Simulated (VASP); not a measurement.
**Al5C: relaxation of cell and atoms with PBE**

The system is Al5C.

```
Al C
1.0
     0.00000    3.63683    3.63683
     3.63683    0.00000    3.63683
     3.63683    3.63683    0.00000
Al C
5 1
Direct
  0.75000 0.75000 0.75000
  0.37537 0.37537 0.87390
  0.37537 0.87390 0.37537
  0.87390 0.37537 0.37537
  0.37537 0.37537 0.37537
  0.00000 0.00000 0.00000
```

The cell isn't the ideal one: species swapped into the HoCu5 type (F-43m, No. 216).

* Program: VASP 6.6.1
* Task: relaxation of cell and atoms
* Functional: PBE
* Potentials or basis: VASP PAW PBE potentials, recommended
* Cutoff: 600 eV
* k mesh: 10 × 10 × 10
* Occupations: gaussian, width 0.1 eV
* Spin: no spin polarisation
* Dipole: no
* Potentials: Al Al, C C

The relaxed volume is 16.33 Å³/atom and the relaxed cell is a = 5.175 Å, b = 5.175 Å, c = 5.175 Å, α = 60.00°, β = 60.00°, γ = 60.00°. The space group after relaxing is F-43m (No. 216) and the energy gained by relaxing is 1.4 meV/atom. The ionic steps are 5 and the pressure after relaxing is 0.0 GPa. The band gap on the k mesh is none (a metal, or a gap under the smearing width).

The path:
```csv
step,energy change (eV),largest force (eV/Å),pressure (GPa),volume (Å³)
1,0.0000,0.1111,1.37,96.21
2,-0.0081,0.0541,-0.08,98.13
3,-0.0082,0.0371,0.07,97.92
4,-0.0083,0.0124,-0.02,98.04
5,-0.0083,0.0003,0.00,98.01
```

Final structure:
```
Al C
1.0
     0.00000    3.65942    3.65942
     3.65942    0.00000    3.65942
     3.65942    3.65942    0.00000
Al C
5 1
Direct
  0.75000 0.75000 0.75000
  0.37509 0.37509 0.87473
  0.37509 0.87473 0.37509
  0.87473 0.37509 0.37509
  0.37509 0.37509 0.37509
  0.00000 0.00000 0.00000
```

Levels at points of the mesh, in eV from the Fermi level:
```csv
k point,band 5,band 6,band 7,band 8,band 9,band 10,band 11,band 12,band 13
"(0.00, 0.00, 0.00)",-3.11,-3.11,-2.28,-2.28,-2.28,-1.84,-0.67,-0.67,-0.67
"(0.50, 0.00, 0.00)",-3.44,-3.44,-3.30,-3.30,-0.46,0.52,0.90,0.90,2.09
"(0.50, 0.50, 0.00)",-5.27,-5.27,-0.93,0.33,0.46,0.46,2.25,2.38,2.48
```

Run time: 8.8 min on 1 thread of AMD EPYC 7571 (shared host), peak memory 0.26 GiB.

Caveat: an odd number of electrons without spin polarisation forces a metal; a magnetic or distorted state may lie lower. PBE usually gives volumes a little too large and moduli too small.

A second look at the settings:

The output of the VASP run above holds a warning:

```
Your highest band is occupied at some k-points! Unless you are
performing a calculation for an insulator or semiconductor, without
unoccupied bands, you have included TOO FEW BANDS!! Please increase
the parameter NBANDS in file INCAR to ensure that the highest band
is unoccupied at all k-points. It is always recommended to include
a few unoccupied bands to accelerate the convergence of
molecular-dynamics runs (even for insulators or semiconductors),
since the presence of unoccupied bands improves wavefunction
prediction and helps to suppress 'band-crossings'.
```

With 13 bands the highest one wasn't always empty. A run without an empty band can't tell whether further states should be occupied, and if they should, its results are off.

So the calculation was run again with this line in the INCAR, and nothing else changed:

```
NBANDS = 19
```

The warning no longer appears.

|  | first run | second run |
| --- | --- | --- |
| relaxed volume per atom (Å³) | 16.33 | 16.34 |
| relaxed length of the first cell vector (Å) | 5.175 | 5.175 |

Here the values hardly move, which could only be known by checking.

Both runs used VASP 6.6.1, the later one in a build with local bug fixes. The second took 203 s on one core of an Intel Xeon Platinum 8259CL, on a shared host.

The run was started with:

```sh
cat potpaw_PBE.64/Al/POTCAR potpaw_PBE.64/C/POTCAR > POTCAR
mpirun -np 1 vasp_std > vasp.out
```
